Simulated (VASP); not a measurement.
The system is Al5Ga.

```
CELL_PARAMETERS angstrom
4.90000 0.00000 0.00000
-2.45000 4.24352 0.00000
0.00000 0.00000 4.60000
ATOMIC_POSITIONS crystal
Al 0.33333 0.00000 0.50000
Al 0.66667 0.33333 0.00000
Al 0.33333 0.66667 0.00000
Al 0.66667 0.66667 0.50000
Al 0.00000 0.33333 0.50000
Ga 0.00000 0.00000 0.00000
```

- Program: VASP 6.6.1
- Task: relaxation of cell and atoms
- Functional: PBE
- Potentials or basis: VASP PAW PBE potentials, release 64 (Al, Ga_d)
- Cutoff: 500 eV
- k mesh: 4 × 4 × 4
- Occupations: gaussian, width 0.2 eV
- Spin: no spin polarisation

At the start: pressure 5.0 GPa; volume 15.94 Å³/atom.

Task: How do energy, volume and symmetry change on relaxing?

Result: Over 8 steps the energy falls by 30.7 meV/atom and the volume is 16.98 Å³/atom (+6.5 %); space group P-62m (No. 189, to 0.1 Å) before and after.

The path:
| step | energy change (eV) | largest force (eV/Å) | pressure (GPa) | volume (Å³) |
| --- | --- | --- | --- | --- |
| 1 | 0.0000 | 0.1160 | 4.96 | 95.65 |
| 2 | -0.1063 | 0.0826 | -0.71 | 102.63 |
| 3 | -0.1063 | 0.0832 | -0.63 | 102.49 |
| 4 | -0.1649 | 0.0453 | -0.99 | 103.23 |
| 5 | -0.1057 | 0.0785 | -1.43 | 105.16 |
| 6 | -0.1761 | 0.0446 | -1.16 | 104.11 |
| 7 | -0.1789 | 0.0242 | -1.06 | 103.88 |
| 8 | -0.1845 | 0.0304 | 0.24 | 101.87 |

Final structure:
```
CELL_PARAMETERS angstrom
5.12082 0.00000 0.00000
-2.56041 4.43476 0.00000
0.00000 0.00000 4.48578
ATOMIC_POSITIONS crystal
Al 0.33631 0.00000 0.50000
Al 0.66667 0.33333 0.00000
Al 0.33333 0.66667 0.00000
Al 0.66369 0.66369 0.50000
Al 0.00000 0.33631 0.50000
Ga 0.00000 0.00000 0.00000
```

Caveat: the k points lie up to 0.35 Å⁻¹ apart in the final cell; the highest band isn't always empty, so the run may have too few bands.

The PBE cell relaxation behind this (6 atoms in its input) took 52 s (wall time) on one MPI rank of Intel Xeon 8481C. Command: `mpirun -np 1 vasp_std > vasp.out`. The host was shared with other jobs, which can slow a run.

A closer look at the VASP input:

The output of the VASP run above holds a warning:

```
Your highest band is occupied at some k-points! Unless you are
performing a calculation for an insulator or semiconductor, without
unoccupied bands, you have included TOO FEW BANDS!! Please increase
the parameter NBANDS in file INCAR to ensure that the highest band
is unoccupied at all k-points. It is always recommended to include
a few unoccupied bands to accelerate the convergence of
molecular-dynamics runs (even for insulators or semiconductors),
since the presence of unoccupied bands improves wavefunction
prediction and helps to suppress 'band-crossings'.
```

With 18 bands the highest one wasn't always empty. A run without an empty band can't tell whether further states should be occupied, and if they should, its results are off.

So the calculation was run again with this line in the INCAR, all else as before:

```
NBANDS = 26
```

The warning no longer appears.

|  | first run | second run |
| --- | --- | --- |
| energy per atom, σ → 0 (eV) | -3.5668 | -3.5738 |
| relaxed volume per atom (Å³) | 16.98 | 16.95 |
| relaxed length of the first cell vector (Å) | 5.121 | 5.124 |
| relaxed length of the third cell vector (Å) | 4.486 | 4.473 |

With the change the energy per atom falls by 0.0070 eV. As far as this setting goes, the second run's values are the better ones. But the second run ends far from its input cell, whose plane waves it kept, so it should be relaxed again from there. The other settings and the input cell are as before, and weren't tested.

Both runs used VASP 6.6.1, the later one in a build with local bug fixes that don't change this comparison. The second took 134 s on one core of an Intel Xeon Platinum 8259CL, on a shared host.
